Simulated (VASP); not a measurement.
A run of VASP 6.6.1 is set up as follows.

File INCAR:

```
ALGO = Normal
DIPOL = 0.5 0.5 0.500
EDIFF = 1E-7
ENCUT = 520
GGA = PS
IDIPOL = 3
ISIF = 2
ISMEAR = 0
KPAR = 8
LASPH = T
LCHARG = T
LDIPOL = T
LREAL = F
LVACPOTAV = T
LVHAR = T
LWAVE = F
NELM = 100
PREC = Accurate
SIGMA = 0.05
```

KPOINTS

```
k-points
0
Gamma
  4 6 1
```

The input POSCAR:

```
GaP
1.0
    5.4505000000      0.0000000000      0.0000000000
    0.0000000000      3.8540855110      0.0000000000
    0.0000000000      0.0000000000     18.4892992855
Ga P
8 8
Direct
    0.5000000000      0.5000000000      0.1352133448
    0.0000000000      1.0000000000      0.2394381035
    0.5000000000      0.5000000000      0.3436628621
    0.0000000000      1.0000000000      0.4478876207
    0.5000000000      0.5000000000      0.5521123793
    0.0000000000      0.0000000000      0.6563371379
    0.5000000000      0.5000000000      0.7605618965
    0.0000000000      1.0000000000      0.8647866552
    0.7500000000      0.0000000000      0.1352133448
    0.2500000000      0.5000000000      0.2394381035
    0.7500000000      0.0000000000      0.3436628621
    0.2500000000      0.5000000000      0.4478876207
    0.7500000000      1.0000000000      0.5521123793
    0.2500000000      0.5000000000      0.6563371379
    0.7500000000      0.0000000000      0.7605618965
    0.2500000000      0.5000000000      0.8647866552
```

Potentials or basis: VASP PAW PBE potentials, release 64 (Ga_d, P).

Run with:

```console
$ cat potpaw_PBE.64/Ga_d/POTCAR potpaw_PBE.64/P/POTCAR > POTCAR
$ mpirun -np 8 vasp_std > vasp.out
```

Problem. What does it give for the largest force?

Solution. 1.937 eV/Å.

Problem. What does it give for the band gap on the k mesh?

Solution. 0.63 eV, indirect (least direct gap 0.73 eV).

Forces in eV/Å, atoms in the order of the input:
```
Ga   1.292  0.000  1.443
Ga  -0.315  0.000  0.191
Ga   0.271  0.000  0.126
Ga  -0.033  0.000 -0.010
Ga  -0.033  0.000  0.010
Ga   0.271  0.000 -0.126
Ga  -0.315  0.000 -0.191
Ga   1.292  0.000 -1.443
P   -0.427  0.000 -1.308
P   -0.683  0.000 -0.530
P   -0.037  0.000  0.125
P   -0.068  0.000 -0.103
P   -0.068  0.000  0.103
P   -0.037  0.000 -0.125
P   -0.683  0.000  0.530
P   -0.427  0.000  1.308
```

Caveat: the PAW data sets were made with another functional, which shifts forces and pressure a little. Expect the measured gap to be larger: semilocal functionals such as PBEsol lack the derivative discontinuity.

The VASP run behind this took 3 min (wall time) on 8 MPI ranks of Intel Xeon Platinum 8488C (Sapphire Rapids). The host was shared, so the time is rough.

Checking the settings:

The output of the VASP run above holds a warning:

```
The minimum charge density times volume of the cell along the axis
of the dipole correction is larger 1E-1, which could mean that your
workfunction is not accurate as there is no field free region in
your cell. Please consider either increasing the size of your cell
along the dipole correction (vacuum dimension) or perhaps
increasing the precision of your calculation.
```

The vacuum is too thin. The density hasn't died away where the dipole correction puts its step in the potential, so the correction isn't reliable.

The run was repeated with 8 Å more vacuum around the slab, and nothing else changed.

The warning no longer appears.

|  | first run | second run |
| --- | --- | --- |
| gap on the k mesh (eV) | 0.63 | 0.66 |
| energy per atom, σ → 0 (eV) | -4.7289 | -4.7266 |
| largest force on an atom (eV/Å) | 1.937 | 1.980 |

With the change the largest force rises by 0.043 eV/Å and the energy per atom rises by 0.0023 eV. As far as this setting goes, the second run's values are the better ones. The other settings are as before, and weren't tested. A separate warning, that VASP found no points to average the vacuum level over, does appear in the second run's output, so the level should be checked against the potential.

Both runs used VASP 6.6.1, the later one in a build with local bug fixes that don't change this comparison. The second took 25 min on one core of an Intel Xeon Platinum 8375C, on a shared host.
